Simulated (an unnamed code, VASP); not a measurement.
# Cross-check of SnSe2 between VASP and the unnamed code, part 3 of 3

One calculation is typed for both programs; each brings its own data sets. How far apart do they land? The cell is taken from a series of runs on this material, whose earlier steps may have relaxed, scaled, displaced or heated it; both programs get it as it stands.

VASP 6.6.1 and the unnamed code.

So far: Set-up; the unnamed code: zone-centre phonons, PBE with D3(BJ); VASP: zone-centre phonons, PBE with D3(BJ).

## (4) Comparison

Known differences besides the potentials themselves: fixed occupations in the unnamed code, narrow Gaussian smearing in VASP; the unnamed code cuts the interaction across the vacuum, VASP repeats the sheet with a dipole correction (LDIPOL); the data sets hold 92 valence electrons in the unnamed code (on its PAW soft_1 files) and 52 in VASP; the cutoff is 420 eV in the unnamed code and 500 eV in VASP; the unnamed code takes the dispersion share of the force constants at frozen C6 weights, VASP differentiates the full forces; VASP uses finite displacements, the unnamed code perturbation theory. Total energies have different zeros and are not compared.

Both answers:

| quantity | unnamed code | VASP | difference |
| --- | --- | --- | --- |
| optical mode 1 to 2 (cm⁻¹) | 18.4 | 20.4 | -2.0 |
| optical mode 3 (cm⁻¹) | 27.6 | 27.9 | -0.3 |
| optical mode 4 to 5 (cm⁻¹) | 107.2 | 107.4 | -0.18 % |
| optical mode 6 to 7 (cm⁻¹) | 115.7 | 115.9 | -0.20 % |
| optical mode 8 to 9 (cm⁻¹) | 142.6 | 143.2 | -0.44 % |
| optical mode 10 to 11 (cm⁻¹) | 148.6 | 149.1 | -0.37 % |
| optical mode 12 (cm⁻¹) | 180.1 | 180.4 | -0.15 % |
| optical mode 13 (cm⁻¹) | 181.0 | 181.2 | -0.16 % |
| optical mode 14 (cm⁻¹) | 251.1 | 252.2 | -0.41 % |
| optical mode 15 (cm⁻¹) | 251.6 | 252.6 | -0.40 % |

Modes are paired by rising frequency, not by their patterns, so a pair may set unlike modes beside each other; they are those without the splitting of longitudinal modes. Where the cell holds vacuum, a pressure given here is an average over it and none of the material.

## (5) Results

- r.m.s. difference of the optical zone-centre modes, each program's sorted by frequency (zone-centre phonons, PBE with D3(BJ)): 0.88 cm⁻¹

In words: The r.m.s. difference of the optical zone-centre modes, each program's sorted by frequency is 0.88 cm⁻¹ (zone-centre phonons, PBE with D3(BJ)). The data sets hold unlike numbers of valence electrons (92 in the unnamed code and 52 in VASP), so part of the differences may come from the potentials. Such differences can come from data sets, numerical settings and the points named under the comparisons, not from the functional's error against experiment.

Measured cost of the runs behind these results (PBE+D3(BJ), SnSe2, 6 atoms, k-mesh 9×9×1), on shared hosts:

| program | run | cutoff | hardware | wall time |
| --- | --- | --- | --- | --- |
| VASP | finite displacements | 500 eV | 2 MPI ranks of Intel Xeon Platinum 8259CL at 2.50GHz (Skylake/Cascade Lake) | not given |
| unnamed code | DFPT phonons | 420 eV | 8 threads of Arm Neoverse V2 | 2.3 min |

[Hosts, paths, dates, database ids (printed as entryN), source tags and the programs' standing remarks are cut or masked in the printed files.]

[VASP runs that did not converge can be left out without a line of their own.]
